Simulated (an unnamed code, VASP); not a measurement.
# TiO2 in two plane-wave programs, part 3 of 3

Wanted: the spread between two codes on one cell, functional and k mesh. The cell is taken from a series of runs on this material, whose earlier steps may have relaxed, scaled, displaced or heated it; both programs get it as it stands.

VASP 6.6.1 and the unnamed code.

So far: VASP: zone-centre phonons, PBE, pair 1; the unnamed code: zone-centre phonons, PBE, pair 1; Comparison; the unnamed code: zone-centre phonons, PBE, pair 2; VASP: zone-centre phonons, PBE, pair 2; Differences.

**8. VASP: zone-centre phonons, PBE, pair 3**

Level of this step: PBE, no spin polarisation; plane waves and PAW (Ti_sv, O) (VASP).

Second derivatives magnify differences that forces hide, and they need a tight electronic threshold.

File INCAR:

```
SYSTEM = TiO2
PREC = Accurate
ENCUT = 600
EDIFF = 1E-08
NELM = 120
ISMEAR = 0
SIGMA = 0.01
LREAL = .FALSE.
ALGO = Normal
GGA = PE
NBANDS = 18
LASPH = .TRUE.
LORBIT = 11
LWAVE = .FALSE.
LCHARG = .FALSE.
ISIF = 2
LDIPOL = .TRUE.
IDIPOL = 3
DIPOL = 0.5 0.5 0.348
LVHAR = .TRUE.
IBRION = 8
GGA_COMPAT = .FALSE.
EFERMI = MIDGAP
NELMDL = -8
KPAR = 2
```

File POSCAR:

```
TiO2
1.0
    2.8816503617      0.0000000000      0.0000000000
   -1.4408251808      2.5454940664      0.0000000000
    0.0000000000      0.0000000000     28.7000000000
Ti O
1 2
Direct
    0.3329449810      0.6658899620      0.3484320557
    0.6668608428      0.3337216857      0.3875582733
    0.6668608428      0.3337216857      0.3093058381
```

File KPOINTS:

```
Automatic mesh
0
Gamma
12 12 1
0 0 0
```

The projector-augmented-wave data sets are Ti_sv and O (PBE family, release 64).

Run with:

```console
$ mpirun -np 2 vasp_std
```

Numbers of over 12 decimals in the logs are rounded to 6 here.

What it wrote:

```text
[... set-up lines as in an earlier step ...]
 entering main loop
       N       E                     dE             d eps       ncg     rms          rms(c)
DAV:   1     0.236306372385E+03    0.23631E+03   -0.12434E+04  1900   0.119E+03
DAV:   2     0.508541689742E+01   -0.23122E+03   -0.22401E+03  2100   0.301E+02
DAV:   3    -0.318711973580E+02   -0.36957E+02   -0.36779E+02  2346   0.124E+02
DAV:   4    -0.334210810049E+02   -0.15499E+01   -0.15476E+01  2202   0.243E+01
[...]
DAV:  30    -0.251316953124E+02   -0.22418E-07    0.28217E-11  1026   0.144E-04    0.312E-05
DAV:  31    -0.251316953225E+02   -0.10097E-07    0.80340E-11   988   0.102E-04    0.212E-05
DAV:  32    -0.251316953308E+02   -0.83660E-08    0.98546E-11  1010   0.944E-05
   1 F= -.25131695E+02 E0= -.25131695E+02  d E =0.000000E+00
 Linear response reoptimize wavefunctions to high precision
DAV:   1    -0.251316953329E+02   -0.20532E-08    0.19047E-10  1044   0.406E-05
DAV:   2    -0.251316953328E+02    0.45475E-10    0.20119E-10   988   0.161E-05
 Linear response DOF=           6
 Linear response progress:
[...]
RMM:  16    -0.358092693659E+00   -0.20110E-07   -0.74745E-08  3957   0.163E-04    0.292E-06
RMM:  17    -0.358092674406E+00    0.19253E-07    0.12131E-07  3875   0.909E-05    0.322E-06
RMM:  18    -0.358092679770E+00   -0.53641E-08   -0.26394E-08  3711   0.579E-05    0.385E-06
 first order change of Fermi-energy  -0.48852E+00
 force on displaced ion       2 direction 2 :   0.000   0.203   0.379
 Linear response progress:
  Degree of freedom:   6/  6
       N       E                     dE             d eps       ncg     rms          rms(c)
RMM:   1    -0.447816428054E+00   -0.44782E+00   -0.42024E-02  3431   0.496E+00
RMM:   2    -0.396779315246E+00    0.51037E-01   -0.23622E-02  2992   0.112E+00    0.435E-01
RMM:   3    -0.399255591082E+00   -0.24763E-02   -0.15536E-02  2911   0.734E-01    0.482E-01
RMM:   4    -0.395501237803E+00    0.37544E-02   -0.51859E-03  2945   0.456E-01    0.119E-01
[...]
RMM:  24    -0.396661354658E+00   -0.16114E-07    0.94827E-09  3679   0.117E-05    0.630E-07
RMM:  25    -0.396661377298E+00   -0.22641E-07    0.88640E-09  3550   0.717E-06    0.350E-07
RMM:  26    -0.396661387514E+00   -0.10215E-07    0.14959E-09  3531   0.436E-06    0.854E-08
 first order change of Fermi-energy  -0.21023E+01
 force on displaced ion       2 direction 3 :   0.000   0.531 -12.184
 Linear response finished
```

Parts of OUTCAR (step 8):

```text
  Total       -0.5109067     -1.3606123      0.0670059     -0.0000000      0.0000000      0.0000000
  in kB       -3.8882746    -10.3549906      0.5099508     -0.0000000      0.0000000      0.0000000
  external PRESSURE =      -4.5777715 kB  Pullay stress =       0.0000000 kB

 POSITION                                       TOTAL-FORCE (eV/Angst)
 -----------------------------------------------------------------------------------
      0.00000      1.69502     10.00000         0.000000      0.008928      0.000000
      1.44083      0.84949     11.12292        -0.000000     -0.004464      0.065905
      1.44083      0.84949      8.87708        -0.000000     -0.004464     -0.065905
 -----------------------------------------------------------------------------------
    total drift:                                0.000001      0.000105      0.000052

[... 1 part as in an earlier step ...]

[... 1 further part left out ...]
```

**9. The unnamed code: zone-centre phonons, PBE, pair 3**

The same cell, functional and mesh now go to the unnamed code, which takes its cutoff from its data sets.

The cell is taken from a series of runs on this material, whose earlier steps may have relaxed, scaled, displaced or heated it; both programs get it as it stands.

File input.yaml:

```yaml
crystal:
  lattice:
    - [2.8816503617, 0.0, 0.0]
    - [-1.4408251808, 2.5454940664, 0.0]
    - [0.0, 0.0, 28.7]
  atoms:
    - { symbol: Ti, position: [0.332944981, 0.665889962, 0.3484320557] }
    - { symbol: O, position: [0.6668608428, 0.3337216857, 0.3875582733] }
    - { symbol: O, position: [0.6668608428, 0.3337216857, 0.3093058381] }
  periodic: [true, true, false]
kpoints:
  mp_grid: { grid: [12, 12, 1] }
hamiltonian:
  xc: pbe
  pseudopotentials: { kind: paw, paw: { folder: soft_1 } }
scf:
  occupations: { method: fixed }
output:
  eigenvalues: true
phonons:
  method: dfpt
```

Run with:

```console
$ dft run input.yaml --threads 4 --pin off --max-ram 16384MiB --backend cpu --events-out ev --progress --plain --runs-dir out
```

What it wrote:

```text
[...]
Crystal: 3 atoms, lattice volume = 210.521 Å³
Basis set: ecut = 420 eV, 4091 PW (Γ), exchange–correlation on 40×40×384 points (8 copies of the dense FFT grid, shifted against one another)
Bands: 16, of which v1, the nominal top of the filled ones, is band 12 counted from 1 (11 counted from 0)
Symmetry: 4 space group operations
[...]
k-point 2: bands = [... 8 lower, -11.0410, -10.6008, -10.4194, -8.5014, -6.1378, -4.5435, -4.4024, -4.1821]
  k-point 42: bands = [... 8 lower, -11.5010, -10.7360, -10.5222, -8.6420, -7.3282, -5.0588, -4.0340, -3.9986]
[...]
ASR residual: 2.348e-4 → 0.000e0 eV/Å²; symmetrization residual: 5.002e-6 eV/Å²
[...]
ASR residual per site (eV/Å²): 3.90e-5 2.35e-4 1.48e-4
  Γ frequencies (cm⁻¹): -321.10 -316.65 0.00 0.00 0.00 386.61 391.81 585.86 715.40
[...]
[key lines of the parts left out:]
SCF converged after 16 iterations
Free energy (F): -3636.953117 eV
Fermi energy:    -8.451202 eV
```

Elapsed: 82 s, on 4 threads of Arm Neoverse N1, shared host; peak memory 0.86 GiB.

**10. Comparison**

The two programs side by side:

| quantity | unnamed code | VASP | difference |
| --- | --- | --- | --- |
| frequency 3 of the sorted lists (cm⁻¹) | 0.0 | -313.8 | +313.8 |

That frequency is where the two lists differ most. Here are all the zone-centre modes by rising frequency (cm⁻¹; imaginary ones negative). Three are rigid translations and should lie at zero:

| program | modes |
| --- | --- |
| unnamed code | -321.1, -316.6, 0.0, 0.0, 0.0, 386.6, 391.8, 585.9, 715.4 |
| VASP | -396.6, -319.8, -313.8, -0.2, 0.0, 391.9, 397.5, 633.8, 716.3 |

Not compared: the zone-centre modes one by one (VASP has an acoustic mode far from zero). Where the cell holds vacuum, a pressure given here is an average over it and none of the material.

**11. Outcome**

* difference in frequency 3 of the sorted lists (zone-centre phonons, PBE, pair 1): 318 cm⁻¹
* difference in frequency 3 of the sorted lists (zone-centre phonons, PBE, pair 2): 315 cm⁻¹
* difference in frequency 3 of the sorted lists (zone-centre phonons, PBE, pair 3): 314 cm⁻¹

In words: The difference in frequency 3 of the sorted lists is 318 cm⁻¹ (zone-centre phonons, PBE, pair 1). What causes the difference of the zone-centre phonons, PBE, pair 1 pair stays open here. What causes the difference of the zone-centre phonons, PBE, pair 2 pair stays open here. What causes the difference of the zone-centre phonons, PBE, pair 3 pair stays open here. How closely two codes agree says nothing of how well the functional describes the real material.

**Rerun: the dipole correction in a response run**

Step 2, named below, is in an earlier part.

The input of VASP's phonon run in step 2 combines linear response (IBRION = 8) with the dipole correction (LDIPOL). VASP doesn't warn of that, but in this version the combination can spoil the modes that move atoms along the normal. The modes show it: a free slab can be moved in any direction at no cost, so three of them must be zero, yet only two lie within 10 cm⁻¹ of zero.

The rerun leaves the dipole correction out. Changes to INCAR:

```diff
-LDIPOL = .TRUE.
-IDIPOL = 3
-DIPOL = 0.5 0.5 0.348
-LVHAR = .TRUE.
-KPAR = 2
+KPAR = 4
```

KPAR shares the k points among the ranks. The runs side by side:

| run | LDIPOL |
| --- | --- |
| first run | on |
| rerun | off |
| finite displacements | on |

The modes in cm⁻¹, with imaginary ones negative and each column sorted, so that a row need not be the same vibration throughout:

| no. | first run | rerun | finite displacements |
| --- | --- | --- | --- |
| 1 | -396.1 | -317.7 | -317.4 |
| 2 | -317.7 | -317.7 | -317.4 |
| 3 | -317.7 | -0.2 | -0.1 |
| 4 | -0.2 | -0.2 | 0.0 |
| 5 | -0.2 | -0.1 | 0.0 |
| 6 | 394.6 | 394.5 | 394.9 |
| 7 | 394.6 | 394.5 | 394.9 |
| 8 | 633.0 | 583.1 | 586.4 |
| 9 | 716.2 | 715.5 | 715.6 |

Finite displacements (IBRION = 6) are an independent check, and do work with the dipole correction. Row by row, the rerun and that check differ by at most 3.4 cm⁻¹. Differences are taken before rounding. The first run was on 2 MPI ranks of AMD EPYC 9R45 (Zen 5), shared host. The new runs used another build of VASP 6.6.1, on 4 MPI ranks of AMD EPYC (Zen 3) in a virtual machine, shared host.

Other runs of this study shared this setting, and were rerun too (modes are numbered from the lowest):

| run | quantity | first | rerun |
| --- | --- | --- | --- |
| PBE phonon run, first cell vector 2.939 Å | mode 1 (cm⁻¹) | -396.6 | -320.4 |
|  | mode 3 (cm⁻¹) | -315.0 | -0.1 |
| PBE phonon run, first cell vector 2.882 Å (step 8) | mode 1 (cm⁻¹) | -396.6 | -319.8 |
|  | mode 3 (cm⁻¹) | -313.8 | -0.2 |

Row by row, the first run and the rerun differ most at no. 1 (-396.1 against -317.7 cm⁻¹), no. 3 (-317.7 against -0.2 cm⁻¹) and no. 8 (633.0 against 583.1 cm⁻¹). The new values replace the first ones. The other numbers above are still those of the first settings.

[Lines on the potential files, build, host, timing and source positions are cut from VASP's logs without a mark.]

[Logs are printed without paths, hosts, clocks, repeated set-up lines and the standing remarks that a program may print on its own settings, such as how far it seeks lower states.]

[Hosts, paths, dates, database ids (printed as entryN), source tags and the programs' standing remarks are cut or masked in the printed files.]

[VASP runs that did not converge can be left out without a line of their own.]
